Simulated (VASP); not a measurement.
# TiPbO3 (P4mm) in VASP: G0W0 quasiparticle levels with PBEsol

Aim: the G0W0 quasiparticle levels of TiPbO3 with PBEsol.

All numbers are computed with VASP 6.6.1; they aren't measurements. Logs are shortened: lines on timing, memory, paths and dates and some standing lists are left out, and cuts for length are marked.

## 1. The cell of the first run

The structure is tetragonal, space group P4mm (No. 99). Conventional cell: a = 3.843 Å, b = 3.843 Å, c = 4.483 Å, α = 90.00°, β = 90.00°, γ = 90.00°. Within 2.3 Å of Ti (site symmetry 4mm) lie 5 O at 1.74 to 1.98 Å. Within 3.3 Å of Pb (site symmetry 4mm) lie 8 O at 2.48 to 2.81 Å. O (site symmetry 4mm) has 1 Ti at 1.74 Å within 2.3 Å. Within 2.6 Å of O (site symmetry 2mm) lie 2 Ti at 1.98 Å and 2 Pb at 2.48 Å.

## 2. G0W0 quasiparticle levels, PBEsol

POSCAR reads:

```
TiPbO3
1.0
    3.8425770458      0.0000000000      0.0000000000
    0.0000000000      3.8425770458      0.0000000000
    0.0000000000      0.0000000000      4.4828907618
Ti Pb O
1 1 3
Direct
    0.5000000000      0.5000000000      0.5225141993
    0.0000000000      0.0000000000     -0.0259548935
    0.5000000000      0.5000000000      0.1340981968
    0.5000000000      0.0000000000      0.6252712486
    0.0000000000      0.5000000000      0.6252712486
```

INCAR.step1 reads:

```
SYSTEM = TiPbO3
ALGO = Normal
EDIFF = 1E-8
ENCUT = 500
GGA = PS
ISMEAR = 0
LASPH = .True.
LCHARG = .False.
LREAL = .False.
LWAVE = .True.
NELM = 80
PREC = Accurate
SIGMA = 0.01
```

INCAR.step2 reads:

```
SYSTEM = TiPbO3
ALGO = Exact
EDIFF = 1E-8
ENCUT = 500
GGA = PS
ISMEAR = 0
ISTART = 1
LASPH = .True.
LCHARG = .False.
LOPTICS = .True.
LREAL = .False.
LWAVE = .True.
NBANDS = 61
NELM = 1
PREC = Accurate
SIGMA = 0.01
```

INCAR.step3 reads:

```
SYSTEM = TiPbO3
ALGO = EVGW0
EDIFF = 1E-8
ENCUT = 500
ENCUTGW = 60
GGA = PS
ISMEAR = 0
ISTART = 1
LASPH = .True.
LCHARG = .False.
LREAL = .False.
LWAVE = .False.
NBANDS = 61
NBANDSGW = 31
NELMGW = 1
NOMEGA = 48
PREC = Accurate
PRECFOCK = Fast
SIGMA = 0.01
```

KPOINTS reads:

```
k-points
0
Gamma
  2 2 2
  0 0 0
```

Potentials or basis: VASP PAW PBE potentials, release 64 (Ti_sv_GW, Pb_d_GW, O_GW).

On the command line:

```
> cat potpaw_PBE.64/Ti_sv_GW/POTCAR potpaw_PBE.64/Pb_d_GW/POTCAR potpaw_PBE.64/O_GW/POTCAR > POTCAR
> cp INCAR.step1 INCAR
> mpirun -np 1 vasp_std > vasp.out
> cp INCAR.step2 INCAR
> mpirun -np 1 vasp_std > vasp.out
> cp INCAR.step3 INCAR
> mpirun -np 1 vasp_std > vasp.out
```

OUTCAR:

```text
SYSTEM = TiPbO3
   EDIFF = 1E-8
   ENCUT = 500
   ENCUTGW = 60
   GGA = PS
   ISMEAR = 0
   ISTART = 1
   LASPH = .True.
   LREAL = .False.
   NELMGW = 1
   PREC = Accurate
   PRECFOCK = Fast

 ion  position               nearest neighbor table
   1  0.500  0.500  0.523-   3 1.74   4 1.98   5 1.98   4 1.98   5 1.98
   2  0.000  0.000  0.974-   4 2.48   5 2.48   5 2.48   4 2.48
   3  0.500  0.500  0.134-   1 1.74
   4  0.500  0.000  0.625-   1 1.98   1 1.98   2 2.48   2 2.48
   5  0.000  0.500  0.625-   1 1.98   1 1.98   2 2.48   2 2.48

  LATTYP: Found a simple tetragonal cell.
 ALAT       =     3.8425770458
 C/A-ratio  =     1.1666365328

  Lattice vectors:

 A1 = (   3.8425770458,   0.0000000000,   0.0000000000)
 A2 = (   0.0000000000,   3.8425770458,   0.0000000000)
 A3 = (   0.0000000000,   0.0000000000,   4.4828907618)

Analysis of symmetry for initial positions (statically):
=====================================================================
 Subroutine PRICEL returns:
 Original cell was already a primitive cell.

 Routine SETGRP: Setting up the symmetry group for a
 simple tetragonal supercell.

 Subroutine GETGRP returns: Found  8 space group operations
 (whereof  8 operations were pure point group operations)
 out of a pool of 16 trial point group operations.

The static configuration has the point symmetry C_4v.

Analysis of symmetry for dynamics (positions and initial velocities):
=====================================================================
 Subroutine PRICEL returns:
 Original cell was already a primitive cell.

 Routine SETGRP: Setting up the symmetry group for a
 simple tetragonal supercell.

 Subroutine GETGRP returns: Found  8 space group operations
 (whereof  8 operations were pure point group operations)
 out of a pool of 16 trial point group operations.

The dynamic configuration has the point symmetry C_4v.

 Subroutine INISYM returns: Found  8 space group operations
 (whereof  8 operations are pure point group operations),
 and found     1 'primitive' translations

----------------------------------------------------------------------------------------

                                     Primitive cell

  volume of cell :      66.1917

  direct lattice vectors                    reciprocal lattice vectors
     3.842577046  0.000000000  0.000000000     0.260242017  0.000000000  0.000000000
     0.000000000  3.842577046  0.000000000     0.000000000  0.260242017  0.000000000
     0.000000000  0.000000000  4.482890762     0.000000000  0.000000000  0.223070347

  length of vectors
     3.842577046  3.842577046  4.482890762     0.260242017  0.260242017  0.223070347

  position of ions in fractional coordinates (direct lattice)
     0.500000000  0.500000000  0.522514199
     0.000000000  0.000000000  0.974045107
     0.500000000  0.500000000  0.134098197
     0.500000000  0.000000000  0.625271249
     0.000000000  0.500000000  0.625271249

  ion indices of the primitive-cell ions
   primitive index   ion index
                 1           1
                 2           2
                 3           3
                 4           4
                 5           5

----------------------------------------------------------------------------------------

 KPOINTS: k-points

Automatic generation of k-mesh.
 Grid dimensions read from file:
 generate k-points for:    2    2    2

 Generating k-lattice:

  Cartesian coordinates                     Fractional coordinates (reciprocal lattice)
     0.130121008  0.000000000  0.000000000     0.500000000  0.000000000  0.000000000
     0.000000000  0.130121008  0.000000000     0.000000000  0.500000000  0.000000000
     0.000000000  0.000000000  0.111535174     0.000000000  0.000000000  0.500000000

  Length of vectors
     0.130121008  0.130121008  0.111535174

  Shift w.r.t. Gamma in fractional coordinates (k-lattice)
     0.000000000  0.000000000  0.000000000

 Subroutine IBZKPT returns following result:
 ===========================================

 Found      6 irreducible k-points:

 Following reciprocal coordinates:
            Coordinates               Weight
  0.000000  0.000000  0.000000      1.000000
  0.500000  0.000000  0.000000      2.000000
  0.500000  0.500000  0.000000      1.000000
  0.000000  0.000000  0.500000      1.000000
  0.500000  0.000000  0.500000      2.000000
  0.500000  0.500000  0.500000      1.000000
   k-points           NKPTS =      6   k-points in BZ     NKDIM =      8   number of bands    NBANDS=     61
   number of dos      NEDOS =    301   number of ions     NIONS =      5
   total plane-waves  NPLWV =  28224
   dimension x,y,z NGX =    28 NGY =   28 NGZ =   36
   dimension x,y,z NGXF=    56 NGYF=   56 NGZF=   72
   ions per type =               1   1   3
   NGX,Y,Z   is equivalent  to a cutoff of  12.11, 12.11, 13.35 a.u.
   NGXF,Y,Z  is equivalent  to a cutoff of  24.23, 24.23, 26.70 a.u.
 SYSTEM =  TiPbO3
   PREC   = accura    normal or accurate (medium, high low for compatibility)
   ISTART =      1    job   : 0-new  1-cont  2-samecut
   ICHARG =      0    charge: 1-file 2-atom 10-const
   ISPIN  =      1    spin polarized calculation?
   LNONCOLLINEAR =      F non collinear calculations
   LSORBIT =      F    spin-orbit coupling
   LASPH  =      T    aspherical Exc in radial PAW
   ENCUT  =  500.0 eV  36.75 Ry    6.06 a.u.   7.01  7.01  8.17*2*pi/ulx,y,z
   NELM   =     60;   NELMIN=  2; NELMDL=  0     # of ELM steps
   EDIFF  = 0.1E-07   stopping-criterion for ELM
   LREAL  =      F    real-space projection
   EDIFFG = 0.1E-06   stopping-criterion for IOM
   NSW    =      0    number of steps for IOM
   IBRION =     -1    ionic relax: 0-MD 1-quasi-New 2-CG
   NFREE  =      0    steps in history (QN), initial steepest desc. (CG)
   ISIF   =      0    stress and relaxation
   ISYM   =      3    0-nonsym 1-usesym 2-fastsym
   POTIM  = 0.5000    time-step for ionic-motion
   TEBEG  =    0.0;   TEEND  =   0.0 temperature during run
   PSTRESS=    0.0 pullay stress
   NELECT =      46.0000    total number of electrons
   NUPDOWN=      -1.0000    fix difference up-down
   EMIN   =  10.00;   EMAX   =-10.00  energy-range for DOS
   EFERMI =   0.00;   METHOD = LEGACY
   ISMEAR =     0;   SIGMA  =   0.01  broadening in eV -4-tet -1-fermi 0-gaus
   EFERMI_NEDOS =   21; number of points for ismear=-14 and -15
   IALGO  =     38    algorithm
   IMIX   =      4    mixing-type and parameters
     AMIX     =   0.40;   BMIX     =  1.00
     AMIX_MAG =   1.60;   BMIX_MAG =  1.00
  volume/ion in A,a.u.               =      13.24        89.34
  Fermi-wavevector in a.u.,A,eV,Ry     =   1.450083  2.740260 28.609542  2.102742
  Thomas-Fermi vector in A             =   2.567736
   LORBIT       =      0    0 simple, 1 ext, 2 COOP (PROOUT), +10 PAW based schemes
   GGA     = PS    functional components
   LHFCALC =     T    Hartree Fock is set to
   PRECFOCK=fast      Normal, Fast or Accurate (Low or Medium for compatibility)
   ENCUT4O =  -1.0   cutoff for four orbital integrals eV
   NKREDX  =     1    reduce k-point grid by
   NKREDY  =     1    reduce k-point grid by
   NKREDZ  =     1    reduce k-point grid by
   AEXX    =    1.0000 exact exchange contribution
   HFSCREEN=    0.0000 screening length (either q_TF or 0.3 A-1)
   HFSCREENC=   0.0000 screening length for correlation (either q_TF or 0.3 A-1)
   ENCUTFOCK=  -1.0 apply spherical cutoff to Coloumb kernel
   IVDW    =     0    specifies the selected vdW correction
   LEPSILON=     F    determine dielectric tensor
   LRPA    =     F    only Hartree local field effects (RPA)
   LRPAFORCE           =     F    calculate RPA forces
   ENCUTGW             =  60.0    cutoff for response function in eV
   ENCUTGWSOFT         =  48.0    soft cutoff for Coulomb kernel in GW response function in eV
   ENCUTLF             =  -1.0    cutoff for local field effects
   NELMGW              =     1    number of iterations in solving QP/BSE equation
   NELMHF              =     1    number of iterations in the inner HF iteration
   NKREDLFX            =     1    NKREDLFY  =   1   NKREDLFZ  =   1
 non-spin polarized calculation
 Gauss-broadening in eV      SIGMA  =   0.01
  energy-cutoff  :      500.00
  volume of cell :       66.19
 maximum number of plane-waves:      1686
  NGX = 16; NGY = 16; NGZ = 18
   NGX = 15   NGY = 15   NGZ = 17
 maximum number of plane-waves:        81
 NGX is ok and might be reduce to    10

 QP shifts <psi_nk| G(iteration)W_0 |psi_nk>: iteration 1
 for sc-GW calculations column KS-energies equals QP-energies in previous step
 and V_xc(KS)=  KS-energies - (<T + V_ion + V_H > + <T+V_H+V_ion>^1  + <V_x>^1)

 k-point   1 :       0.0000    0.0000    0.0000
  band No.  KS-energies  QP-energies   sigma(KS)   V_xc(KS)     V^pw_x(r,r')   Z            occupation Imag(sigma)

      1    -134.2230    -162.8243     -30.1632       5.3759     -36.1962       0.8048       2.0000       0.9687
      2     -52.5199     -56.9128     -31.0846     -24.7370     -41.6621       0.6921       2.0000       2.7224
      3     -29.0360     -31.1021     -26.7506     -23.9614     -34.7871       0.7408       2.0000       2.1769
      4     -28.8896     -30.8734     -26.6814     -23.9856     -34.5618       0.7359       2.0000       1.9388
      5     -28.8896     -30.8734     -26.6814     -23.9856     -34.5618       0.7359       2.0000       1.9388
      6     -14.1693     -16.8639     -21.9675     -18.4418     -30.0733       0.7643       2.0000       2.4654
[... 23 lines left out ...]
     30      11.4710      12.9897     -11.5715     -13.3880      -8.2243       0.8360       0.0000      -0.7619
     31      11.4710      12.9897     -11.5715     -13.3880      -8.2243       0.8360       0.0000      -0.7619

 k-point   2 :       0.5000    0.0000    0.0000
  band No.  KS-energies  QP-energies   sigma(KS)   V_xc(KS)     V^pw_x(r,r')   Z            occupation Imag(sigma)

      1    -134.2229    -162.9595     -30.1632       5.3763     -36.1962       0.8086       2.0000       0.9687
      2     -52.5179     -56.9252     -31.0834     -24.7392     -41.6637       0.6947       2.0000       2.7203
      3     -29.0314     -31.1056     -26.7613     -23.9684     -34.7936       0.7427       2.0000       2.1748
      4     -28.9663     -30.9458     -26.5851     -23.8835     -34.5211       0.7327       2.0000       1.9874
      5     -28.8869     -30.8689     -26.6775     -23.9903     -34.5513       0.7376       2.0000       1.9315
      6     -13.6280     -16.6454     -22.4967     -18.5399     -30.4318       0.7626       2.0000       2.2761
[... 23 lines left out ...]
     30       9.9047      11.1475     -10.8201     -12.3027      -7.6860       0.8383       0.0000      -0.6413
     31      10.5614      11.7756     -10.1853     -11.6279      -6.9363       0.8417       0.0000      -0.6579

 k-point   3 :       0.5000    0.5000    0.0000
  band No.  KS-energies  QP-energies   sigma(KS)   V_xc(KS)     V^pw_x(r,r')   Z            occupation Imag(sigma)

      1    -134.2228    -163.0111     -30.1632       5.3767     -36.1962       0.8100       2.0000       0.9687
      2     -52.5161     -56.9378     -31.0818     -24.7413     -41.6648       0.6974       2.0000       2.7179
      3     -29.0269     -31.1070     -26.7735     -23.9758     -34.8029       0.7435       2.0000       2.1735
      4     -28.9624     -30.9399     -26.5835     -23.8904     -34.5147       0.7343       2.0000       1.9808
      5     -28.9624     -30.9399     -26.5835     -23.8904     -34.5147       0.7343       2.0000       1.9808
      6     -13.1135     -16.5735     -22.7128     -18.2041     -30.2208       0.7674       2.0000       2.0134
[... 23 lines left out ...]
     30       9.9612      11.7916     -12.4206     -14.6509      -8.2518       0.8207       0.0000      -0.9598
     31      10.7208      13.8174     -18.7120     -22.7191     -13.8192       0.7728       0.0000      -1.2213

 k-point   4 :       0.0000    0.0000    0.5000
  band No.  KS-energies  QP-energies   sigma(KS)   V_xc(KS)     V^pw_x(r,r')   Z            occupation Imag(sigma)

      1    -134.2229    -162.9858     -30.1632       5.3766     -36.1962       0.8093       2.0000       0.9687
      2     -52.5196     -56.9191     -31.0846     -24.7372     -41.6628       0.6931       2.0000       2.7223
      3     -29.0483     -31.0991     -26.7203     -23.9384     -34.7678       0.7372       2.0000       2.1869
      4     -28.8893     -30.8755     -26.6813     -23.9863     -34.5623       0.7370       2.0000       1.9385
      5     -28.8893     -30.8755     -26.6813     -23.9863     -34.5623       0.7370       2.0000       1.9385
      6     -13.9547     -16.6176     -22.3120     -18.8189     -30.4245       0.7623       2.0000       2.4050
[... 23 lines left out ...]
     30      10.7258      12.0217     -10.7066     -12.2509      -7.5060       0.8392       0.0000      -0.6593
     31      10.7258      12.0217     -10.7066     -12.2509      -7.5060       0.8392       0.0000      -0.6593

 k-point   5 :       0.5000    0.0000    0.5000
  band No.  KS-energies  QP-energies   sigma(KS)   V_xc(KS)     V^pw_x(r,r')   Z            occupation Imag(sigma)

      1    -134.2229    -162.8746     -30.1632       5.3763     -36.1962       0.8062       2.0000       0.9687
      2     -52.5178     -56.9382     -31.0829     -24.7394     -41.6643       0.6968       2.0000       2.7199
      3     -29.0432     -31.1007     -26.7309     -23.9474     -34.7730       0.7391       2.0000       2.1827
      4     -28.9655     -30.9461     -26.5844     -23.8854     -34.5211       0.7338       2.0000       1.9863
      5     -28.8863     -30.8725     -26.6799     -23.9911     -34.5522       0.7387       2.0000       1.9307
      6     -13.6160     -16.9026     -22.4213     -18.1292     -30.2066       0.7657       2.0000       2.2010
[... 23 lines left out ...]
     30      10.0124      12.8202     -17.0451     -20.6299     -12.5120       0.7832       0.0000      -1.0624
     31      10.0247      11.2986     -10.2756     -11.7934      -6.8853       0.8393       0.0000      -0.6832

 k-point   6 :       0.5000    0.5000    0.5000
  band No.  KS-energies  QP-energies   sigma(KS)   V_xc(KS)     V^pw_x(r,r')   Z            occupation Imag(sigma)

      1    -134.2229    -162.9030     -30.1631       5.3762     -36.1962       0.8070       2.0000       0.9687
      2     -52.5159     -56.9438     -31.0810     -24.7416     -41.6653       0.6985       2.0000       2.7173
      3     -29.0387     -31.0999     -26.7404     -23.9548     -34.7806       0.7399       2.0000       2.1809
      4     -28.9619     -30.9418     -26.5838     -23.8914     -34.5160       0.7354       2.0000       1.9806
      5     -28.9619     -30.9418     -26.5838     -23.8914     -34.5160       0.7354       2.0000       1.9806
      6     -13.1649     -16.7538     -22.5982     -17.9252     -30.0364       0.7680       2.0000       1.9927
[... 23 lines left out ...]
     30      10.5775      12.0937     -12.6193     -14.4481      -9.5592       0.8291       0.0000      -0.6924
     31      10.7009      13.7913     -18.6617     -22.6544     -13.7811       0.7740       0.0000      -1.2148
```

It took 4.2 min on 1 thread of Intel Xeon 8259CL, shared host; peak memory 0.65 GiB.

Results:

| Item | Value |
| --- | --- |
| Band gap on the k mesh, mean-field level | 1.74 eV, indirect (least direct gap 2.80 eV) |
| Quasiparticle gap | 4.32 eV |
| Least direct quasiparticle gap | 4.32 eV |

Caveat: the k points lie up to 0.82 Å⁻¹ apart; screening cutoff and mesh are small and nothing is extrapolated, so the quasiparticle values aren't converged; spin-orbit coupling is left out, which moves the levels of the heavy elements. A k mesh can miss the band edges.

Follow-up:

There is a warning in the output of the VASP run above:

```
Automatic setting of frequency mesh for GW failed. Frequency mesh
properly not suitable for determining QP energies. Consider
increasing number of kpoints.
```

The frequency grid, with NOMEGA = 48 and OMEGAMAX left to VASP, is too coarse for a Kohn–Sham gap of 1.74 eV. The warning speaks of k-points, but it appears when OMEGAMAX/NOMEGA is more than about half the Kohn–Sham gap, and a denser frequency grid ends it on the same k mesh.

So the calculation was run again with these lines in the INCAR, and nothing else changed:

```
NOMEGA = 96
OMEGAMAX = 30
```

The warning no longer appears. A third run, with NOMEGA = 192, tests whether that is enough.

|  | first run | second run | third run |
| --- | --- | --- | --- |
| quasiparticle gap (eV) | 4.32 | 3.56 | 3.55 |

The coarse grid made the gap 0.76 eV wider than the second run's. Refining further moves it by only 0.01 eV, so about 3.55 eV is the value to keep from these settings. The k mesh, the bands and the response cutoff are unchanged, so this says nothing about their convergence.

All runs used VASP 6.6.1, the later ones in a build with local bug fixes that don't change this comparison. The second took 112 s on one core of an Intel Xeon Platinum 8259CL, on a shared host.
